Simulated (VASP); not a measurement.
**Cu: relaxation of cell and atoms with PBE**

The system is Cu.

```
Cu
1.0
     0.00000    1.80750    1.80750
     1.80750    0.00000    1.80750
     1.80750    1.80750    0.00000
Cu
1
Cartesian
  0.0000 0.0000 0.0000
```

| Quantity | Value |
| --- | --- |
| Program | VASP 6.6.1 |
| Task | relaxation of cell and atoms |
| Functional | PBE |
| Potentials or basis | VASP PAW PBE potentials, recommended |
| Cutoff | 250 eV |
| k mesh | 20 × 20 × 20 |
| Occupations | gaussian, width 0.1 eV |
| Spin | no spin polarisation |
| Target pressure | 7.3 GPa |
| Potential folders | Cu Cu |
| Target pressure | 7.3 GPa |

* Relaxed volume: 10.50 Å³/atom
* Relaxed cell: a = 2.458 Å, b = 2.458 Å, c = 2.458 Å, α = 60.00°, β = 60.00°, γ = 60.00°
* Space group after relaxing: Fm-3m (No. 225)
* Energy change on relaxing (the enthalpy is what falls): -133.0 meV/atom
* Ionic steps: 14
* Pressure after relaxing: 7.3 GPa

Step by step:
```tsv
step	energy change (eV)	largest force (eV/Å)	pressure (GPa)	volume (Å³)
1	0.0000	0.0000	-38.62	11.81
2	2.4163	0.0000	300.44	6.92
3	-0.1358	0.0000	4.12	10.58
4	-0.1335	0.0000	6.80	10.51
5	-0.1324	0.0000	7.74	10.48
6	-0.1340	0.0000	6.19	10.52
7	-0.1329	0.0000	7.35	10.49
8	-0.1329	0.0000	7.06	10.49
9	-0.1329	0.0000	7.43	10.49
10	-0.1329	0.0000	7.18	10.49
11	-0.1329	0.0000	7.56	10.49
12	-0.1334	0.0000	6.83	10.50
13	-0.1331	0.0000	7.21	10.50
14	-0.1330	0.0000	7.31	10.50
```

Final structure:
```
Cu
1.0
     0.00000    1.73782    1.73782
     1.73782    0.00000    1.73782
     1.73782    1.73782    0.00000
Cu
1
Cartesian
  0.0000 0.0000 0.0000
```

It took 31 s on 1 thread of Intel(R) Xeon(R) 6975P-C (Granite Rapids), with other jobs on the host, peak memory 0.12 GiB.

Caveat: the cell is relaxed towards a set pressure, so the enthalpy falls and the energy may rise. PBE usually gives volumes a little too large and moduli too small.

Refining the calculation:

There is a fault in the input of the VASP run above. ENCUT = 250 eV lies below the default cutoff (ENMAX) of the Cu potential. An incomplete basis shows most in the stress, where it acts as a false pressure (Pulay stress), and so also in a relaxed cell. The usual choice for stresses is about 1.3 times the largest ENMAX.

The run was repeated with this line in the INCAR, all else as before:

```
ENCUT = 390
```

|  | first run | second run |
| --- | --- | --- |
| relaxed volume per atom (Å³) | 10.50 | 11.41 |
| relaxed length of the first cell vector (Å) | 2.458 | 2.527 |

With the change the relaxed volume per atom grows by 0.91 Å³ (8.7 %). As far as this setting goes, the second run's values are the better ones. The other settings and the input cell are as before, and weren't tested.

Both runs used VASP 6.6.1, the later one in a build with local bug fixes that don't change this comparison. The second took 47 s on one core of an Intel Xeon 6975P-C, on a shared host.

Launch command:

```sh
cat potpaw_PBE.64/Cu/POTCAR > POTCAR
mpirun -np 1 vasp_std > vasp.out
```
